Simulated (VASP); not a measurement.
# GW on SnS2 (Berndtite-2T), part 2 of 4

Aim: the quasiparticle gap of SnS2 (Berndtite-2T), and what it costs to get it. The cell is of the CdI2 type, one of the forms listed for this formula. The start is a cell from a database of measured crystal structures.

VASP 6.6.1, plane waves and PAW; the level of theory is named at each step.

So far, gap on the k-mesh (eV): step 3 (empty bands, functional PBE) 1.46.

The database entry behind the starting cell differs from later determinations by our own check (c about 0.5 % short), so it need not match the best structure at ambient conditions.

## 4. evGW0

This step: evGW0 on PBE; plane waves and PAW (Sn_d_GW, S_GW) (VASP 6.6.1).

The lowest NBANDSGW levels in G are updated for four passes while W stays fixed, so the result depends less on the starting levels.

INCAR

```
SYSTEM = SnS2
PREC = Accurate
ENCUT = 300
ISMEAR = 0
SIGMA = 0.01
LREAL = .FALSE.
GGA = PE
NBANDS = 440
ALGO = EVGW0
NELMGW = 4
ENCUTGW = 200
NOMEGA = 48
PRECFOCK = Fast
NBANDSGW = 24
LWAVE = .FALSE.
LCHARG = .FALSE.
```

POSCAR

```
SnS2
1.0
    3.6390000000      0.0000000000      0.0000000000
   -1.8195000000      3.1514664444      0.0000000000
    0.0000000000      0.0000000000      5.8680000000
Sn S
1 2
Direct
    0.0000000000      0.0000000000      0.0000000000
    0.3333333333      0.6666666667      0.2500000000
    0.6666666667      0.3333333333      0.7500000000
```

KPOINTS

```
Automatic mesh
0
Gamma
6 6 4
0 0 0
```

PAW data sets: Sn_d_GW and S_GW (PBE family, release 64).

The run is started by

```sh
mpirun -np 8 vasp_std
```

The program printed:

```text
[banner, memory and clock lines left out]
running    8 mpi-ranks, on    1 nodes
 distrk:  each k-point on    8 cores,    1 groups
 distr:  one band on    1 cores,    8 groups

 POSCAR found type information on POSCAR SnS
 POSCAR found :  2 types and       3 ions
 [... a notice as in an earlier step ...]

|                                                                             |
|           W    W    AA    RRRRR   N    N  II  N    N   GGGG   !!!           |
|           W    W   A  A   R    R  NN   N  II  NN   N  G    G  !!!           |
|           W    W  A    A  R    R  N N  N  II  N N  N  G       !!!           |
|           W WW W  AAAAAA  RRRRR   N  N N  II  N  N N  G  GGG   !            |
|           WW  WW  A    A  R   R   N   NN  II  N   NN  G    G                |
|           W    W  A    A  R    R  N    N  II  N    N   GGGG   !!!           |
|                                                                             |
|     The default for ENCUTGWSOFT is different in this version of VASP.       |
|     please manually set ENCUTGWSOFT =200 in the INCAR file.                 |
|                                                                             |

 LDA part: xc-table for (Slater+PW92), standard interpolation
 found WAVECAR, reading the header
 POSCAR, INCAR and KPOINTS ok, starting setup
 FFT: planning ... GRIDC
 FFT: planning ... GRID_SOFT
 FFT: planning ... GRID
 reading WAVECAR
 the WAVECAR file was read successfully
 initial charge from wavefunction
 available memory per node:     22.64 GB, setting MAXMEM to     23185

 The Fermi energy was updated, please check that it is located mid-gap
 values below the HOMO (VB) or above the LUMO (CB) will cause erroneous energies
 E-fermi :   4.6020

 calculate exact exchange contribution
 the WAVEDER file was read successfully
energies w=
    0.000    0.000    0.615    0.000    1.227    0.000    1.835    0.000
    2.435    0.000    3.027    0.000    3.608    0.000    4.180    0.000
    4.740    0.000    5.290    0.000    5.831    0.000    6.362    0.000
    6.886    0.000    7.404    0.000    7.917    0.000    8.428    0.000
    8.938    0.000    9.449    0.000    9.964    0.000   10.486    0.000
   11.016    0.000   11.558    0.000   12.115    0.000   12.691    0.000
   13.290    0.000   13.917    0.000   14.577    0.000   15.277    0.000
   16.024    0.000   16.828    0.000   17.700    0.000   18.654    0.000
   19.709    0.000   20.884    0.000   22.208    0.000   23.719    0.000
   25.465    0.000   27.513    0.000   29.956    0.000   32.926    0.000
   36.622    0.000   41.352    0.000   47.620    0.000   56.315    0.000
   69.163    0.000   90.016    0.000  129.573    0.000  232.808    0.000
 responsefunction array rank=     464
 LDA part: xc-table for (Slater+PW92), standard interpolation

 min. memory requirement per mpi rank    562.4 MB, per node   4499.1 MB

 allocating   6 responsefunctions rank=   464
 shmem allocating  48 responsefunctions rank=   464
 response function shared by NCSHMEM nodes    1
 Doing            6  frequencies on each core in blocks of           48
NQ=   1    0.0000    0.0000    0.0000,
|.........|.........|.........|.........|.........|.........|.........|.........
 performed       2105000 updates of chi_q(r,r)
 total number of BLAS operations       2901.05 Gflops
NQ=   2    0.1667    0.0000    0.0000,
|.........|.........|.........|.........|.........|.........|.........|.........
 performed       6111000 updates of chi_q(r,r)
 total number of BLAS operations       8744.87 Gflops
NQ=   3    0.3333    0.0000    0.0000,
|.........|.........|.........|.........|.........|.........|.........|.........
 performed      10117000 updates of chi_q(r,r)
 total number of BLAS operations      14754.07 Gflops
NQ=   4    0.5000    0.0000    0.0000,
|.........|.........|.........|.........|.........|.........|.........|.........
 performed      13004000 updates of chi_q(r,r)
 total number of BLAS operations      18984.90 Gflops
NQ=   5    0.1667    0.1667    0.0000,
|.........|.........|.........|.........|.........|.........|.........|.........
 performed      17010000 updates of chi_q(r,r)
 total number of BLAS operations      24966.37 Gflops
NQ=   6    0.3333    0.1667    0.0000,
|.........|.........|.........|.........|.........|.........|.........|.........
 performed      21649000 updates of chi_q(r,r)
 total number of BLAS operations      32022.69 Gflops
NQ=   7    0.3333    0.3333    0.0000,
|.........|.........|.........|.........|.........|.........|.........|.........
 performed      24176000 updates of chi_q(r,r)
 total number of BLAS operations      35902.49 Gflops
NQ=   8    0.0000    0.0000    0.2500,
|.........|.........|.........|.........|.........|.........|.........|.........
 performed      26703000 updates of chi_q(r,r)
 total number of BLAS operations      39711.75 Gflops
NQ=   9    0.1667    0.0000    0.2500,
|.........|.........|.........|.........|.........|.........|.........|.........
 performed      30709000 updates of chi_q(r,r)
 total number of BLAS operations      45693.23 Gflops
NQ=  10    0.0000    0.1667    0.2500,
|.........|.........|.........|.........|.........|.........|.........|.........
 performed      34673000 updates of chi_q(r,r)
 total number of BLAS operations      51611.64 Gflops
NQ=  11    0.3333    0.0000    0.2500,
|.........|.........|.........|.........|.........|.........|.........|.........
 performed      38679000 updates of chi_q(r,r)
 total number of BLAS operations      57565.46 Gflops
NQ=  12    0.0000    0.3333    0.2500,
|.........|.........|.........|.........|.........|.........|.........|.........
 performed      42643000 updates of chi_q(r,r)
 total number of BLAS operations      63456.50 Gflops
NQ=  13    0.5000    0.0000    0.2500,
|.........|.........|.........|.........|.........|.........|.........|.........
 performed      46649000 updates of chi_q(r,r)
 total number of BLAS operations      69718.10 Gflops
NQ=  14    0.1667    0.1667    0.2500,
|.........|.........|.........|.........|.........|.........|.........|.........
 performed      51288000 updates of chi_q(r,r)
 total number of BLAS operations      76613.50 Gflops
NQ=  15    0.3333    0.1667    0.2500,
|.........|.........|.........|.........|.........|.........|.........|.........
 performed      55927000 updates of chi_q(r,r)
 total number of BLAS operations      83413.24 Gflops
NQ=  16   -0.1667    0.5000    0.2500,
|.........|.........|.........|.........|.........|.........|.........|.........
 performed      60566000 updates of chi_q(r,r)
 total number of BLAS operations      90212.99 Gflops
NQ=  17    0.3333    0.3333    0.2500,
[...]
|.........|.........|.........|.........|.........|.........|.........|.........
 performed      51288000 updates of chi_q(r,r)
 total number of BLAS operations      76613.50 Gflops
NQ=  15    0.3333    0.1667    0.2500,
|.........|.........|.........|.........|.........|.........|.........|.........
 performed      55927000 updates of chi_q(r,r)
 total number of BLAS operations      83413.24 Gflops
NQ=  16   -0.1667    0.5000    0.2500,
|.........|.........|.........|.........|.........|.........|.........|.........
 performed      60566000 updates of chi_q(r,r)
 total number of BLAS operations      90212.99 Gflops
NQ=  17    0.3333    0.3333    0.2500,
|.........|.........|.........|.........|.........|.........|.........|.........
 performed      63347000 updates of chi_q(r,r)
 total number of BLAS operations      94251.06 Gflops
NQ=  18    0.0000    0.0000    0.5000,
|.........|.........|.........|.........|.........|.........|.........|.........
 performed      65452000 updates of chi_q(r,r)
 total number of BLAS operations      97784.44 Gflops
NQ=  19    0.1667    0.0000    0.5000,
|.........|.........|.........|.........|.........|.........|.........|.........
 performed      69458000 updates of chi_q(r,r)
 total number of BLAS operations     103877.19 Gflops
NQ=  20    0.3333    0.0000    0.5000,
|.........|.........|.........|.........|.........|.........|.........|.........
 performed      73464000 updates of chi_q(r,r)
 total number of BLAS operations     109803.41 Gflops
NQ=  21    0.5000    0.0000    0.5000,
|.........|.........|.........|.........|.........|.........|.........|.........
 performed      76351000 updates of chi_q(r,r)
 total number of BLAS operations     114113.69 Gflops
NQ=  22    0.1667    0.1667    0.5000,
|.........|.........|.........|.........|.........|.........|.........|.........
 performed      80357000 updates of chi_q(r,r)
 total number of BLAS operations     119984.91 Gflops
NQ=  23    0.3333    0.1667    0.5000,
|.........|.........|.........|.........|.........|.........|.........|.........
 performed      84996000 updates of chi_q(r,r)
 total number of BLAS operations     126848.35 Gflops
NQ=  24    0.3333    0.3333    0.5000,
|.........|.........|.........|.........|.........|.........|.........|.........
 performed      87523000 updates of chi_q(r,r)
 total number of BLAS operations     130835.18 Gflops
 resolving degeneracies of screened two electron integrals

 calculate QP shifts <psi_nk| G(iteration)W_0 |psi_nk>: iteration 3
 allocating   6 responsefunctions rank=   464
 shmem allocating  48 responsefunctions rank=   464
 response function shared by NCSHMEM nodes    1
 Doing            6  frequencies on each core in blocks of           48
NQ=   1    0.0000    0.0000    0.0000,
|.........|.........|.........|.........|.........|.........|.........|.........
 performed       2105000 updates of chi_q(r,r)
 total number of BLAS operations       2901.05 Gflops
NQ=   2    0.1667    0.0000    0.0000,
|.........|.........|.........|.........|.........|.........|.........|.........
 performed       6111000 updates of chi_q(r,r)
 total number of BLAS operations       8744.87 Gflops
NQ=   3    0.3333    0.0000    0.0000,
|.........|.........|.........|.........|.........|.........|.........|.........
 performed      10117000 updates of chi_q(r,r)
 total number of BLAS operations      14754.07 Gflops
NQ=   4    0.5000    0.0000    0.0000,
|.........|.........|.........|.........|.........|.........|.........|.........
 performed      13004000 updates of chi_q(r,r)
 total number of BLAS operations      18984.90 Gflops
NQ=   5    0.1667    0.1667    0.0000,
|.........|.........|.........|.........|.........|.........|.........|.........
 performed      17010000 updates of chi_q(r,r)
 total number of BLAS operations      24966.37 Gflops
NQ=   6    0.3333    0.1667    0.0000,
|.........|.........|.........|.........|.........|.........|.........|.........
 performed      21649000 updates of chi_q(r,r)
 total number of BLAS operations      32022.69 Gflops
NQ=   7    0.3333    0.3333    0.0000,
|.........|.........|.........|.........|.........|.........|.........|.........
 performed      24176000 updates of chi_q(r,r)
 total number of BLAS operations      35902.49 Gflops
NQ=   8    0.0000    0.0000    0.2500,
|.........|.........|.........|.........|.........|.........|.........|.........
 performed      26703000 updates of chi_q(r,r)
 total number of BLAS operations      39711.75 Gflops
NQ=   9    0.1667    0.0000    0.2500,
|.........|.........|.........|.........|.........|.........|.........|.........
 performed      30709000 updates of chi_q(r,r)
 total number of BLAS operations      45693.23 Gflops
NQ=  10    0.0000    0.1667    0.2500,
|.........|.........|.........|.........|.........|.........|.........|.........
 performed      34673000 updates of chi_q(r,r)
 total number of BLAS operations      51611.64 Gflops
NQ=  11    0.3333    0.0000    0.2500,
|.........|.........|.........|.........|.........|.........|.........|.........
 performed      38679000 updates of chi_q(r,r)
 total number of BLAS operations      57565.46 Gflops
NQ=  12    0.0000    0.3333    0.2500,
|.........|.........|.........|.........|.........|.........|.........|.........
 performed      42643000 updates of chi_q(r,r)
 total number of BLAS operations      63456.50 Gflops
NQ=  13    0.5000    0.0000    0.2500,
|.........|.........|.........|.........|.........|.........|.........|.........
 performed      46649000 updates of chi_q(r,r)
 total number of BLAS operations      69718.10 Gflops
NQ=  14    0.1667    0.1667    0.2500,
|.........|.........|.........|.........|.........|.........|.........|.........
 performed      51288000 updates of chi_q(r,r)
 total number of BLAS operations      76613.50 Gflops
NQ=  15    0.3333    0.1667    0.2500,
|.........|.........|.........|.........|.........|.........|.........|.........
 performed      55927000 updates of chi_q(r,r)
 total number of BLAS operations      83413.24 Gflops
NQ=  16   -0.1667    0.5000    0.2500,
|.........|.........|.........|.........|.........|.........|.........|.........
 performed      60566000 updates of chi_q(r,r)
 total number of BLAS operations      90212.99 Gflops
NQ=  17    0.3333    0.3333    0.2500,
|.........|.........|.........|.........|.........|.........|.........|.........
 performed      63347000 updates of chi_q(r,r)
 total number of BLAS operations      94251.06 Gflops
NQ=  18    0.0000    0.0000    0.5000,
|.........|.........|.........|.........|.........|.........|.........|.........
 performed      65452000 updates of chi_q(r,r)
 total number of BLAS operations      97784.44 Gflops
NQ=  19    0.1667    0.0000    0.5000,
|.........|.........|.........|.........|.........|.........|.........|.........
 performed      69458000 updates of chi_q(r,r)
 total number of BLAS operations     103877.19 Gflops
NQ=  20    0.3333    0.0000    0.5000,
|.........|.........|.........|.........|.........|.........|.........|.........
 performed      73464000 updates of chi_q(r,r)
 total number of BLAS operations     109803.41 Gflops
NQ=  21    0.5000    0.0000    0.5000,
|.........|.........|.........|.........|.........|.........|.........|.........
 performed      76351000 updates of chi_q(r,r)
 total number of BLAS operations     114113.69 Gflops
NQ=  22    0.1667    0.1667    0.5000,
|.........|.........|.........|.........|.........|.........|.........|.........
 performed      80357000 updates of chi_q(r,r)
 total number of BLAS operations     119984.91 Gflops
NQ=  23    0.3333    0.1667    0.5000,
|.........|.........|.........|.........|.........|.........|.........|.........
 performed      84996000 updates of chi_q(r,r)
 total number of BLAS operations     126848.35 Gflops
NQ=  24    0.3333    0.3333    0.5000,
|.........|.........|.........|.........|.........|.........|.........|.........
 performed      87523000 updates of chi_q(r,r)
 total number of BLAS operations     130835.18 Gflops
 resolving degeneracies of screened two electron integrals

 calculate QP shifts <psi_nk| G(iteration)W_0 |psi_nk>: iteration 4
 entering main loop
```

Elapsed: 47 min, on 8 MPI ranks of Intel Xeon 6975P-C (Granite Rapids), shared host; peak memory 4.6 GiB.

## Correction: the frequency grid was too coarse

One setting of the run of step 4 needs a second look, although the log doesn't warn of it: the frequency grid. The input set NOMEGA = 48 and nothing else about the grid, which reaches 233 eV with a spacing of 0.52 eV near 10 eV. Unless CSHIFT is set, fewer frequencies also mean a wider broadening of the response, and a wide broadening shifts the quasiparticle levels.

The rerun takes more frequencies, sets the end of the grid's dense part (OMEGAMAX), and fixes CSHIFT so that grid and broadening can be tested one at a time. After a fresh ground state and empty bands, the GW step runs with these changes:

```diff
-NOMEGA = 48
+NOMEGA = 384
+MAXMEM = 1400
+OMEGAMAX = 30
+CSHIFT = 0.2
```

MAXMEM only caps each rank's memory. The series that tests it:

| run | NOMEGA | OMEGAMAX (eV) | CSHIFT (eV) | spacing near 10 eV (eV) | gap (eV) | wall time |
| --- | --- | --- | --- | --- | --- | --- |
| first run | 48 | default | default | 0.52 | 2.519 | 47 min |
| the same again | 48 | default | default | 0.52 | 2.519 | 68 min |
| test | 192 | 30 | 0.4 | 0.30 | 2.511 | 81 min |
| test | 192 | 30 | 0.2 | 0.30 | 2.493 | 80 min |
| rerun | 384 | 30 | 0.2 | 0.15 | 2.489 | 1.7 h |

Doubling the grid from 192 to 384 points moves the gap by 3 meV. Halving the broadening from 0.4 to 0.2 eV moves it by 19 meV. The rerun is thus converged in the frequency integration to about 0.02 eV. Differences are taken before rounding. The first run was on 8 MPI ranks of Intel Xeon 6975P-C (Granite Rapids), shared host. The new runs used another build of VASP 6.6.1, on 22 MPI ranks of AMD EPYC (Zen 3) in a virtual machine, shared host.

The quasiparticle gap on this mesh is 2.49 eV, not 2.52 eV: the first grid put it 0.03 eV (1 %) too high. The GW correction to the starting gap is +1.03 eV in place of +1.06 eV. The smallest direct gap goes from 2.95 to 2.92 eV. Anything else that rests on VASP's first quasiparticle levels still carries the first grid's error. Convergence in the bands, the response cutoff and the k mesh is a separate matter, which this test doesn't settle.

(Part 2 of 4 ends here.)

[Lines on the potential files, build, host, timing and source positions are cut from VASP's logs without a mark.]

[Logs are printed without paths, hosts, clocks, repeated set-up lines and the standing remarks that a program may print on its own settings, such as how far it seeks lower states.]

[Hosts, paths, dates, database ids (printed as entryN), source tags and the programs' standing remarks are cut or masked in the printed files.]

[Pressures printed for these runs are not shown converged in the cutoff: they can be off by several GPa and have the wrong sign.]

[In band tables of VASP the shares of atoms and orbitals are scaled to a sum of 1 inside the atoms' spheres.]
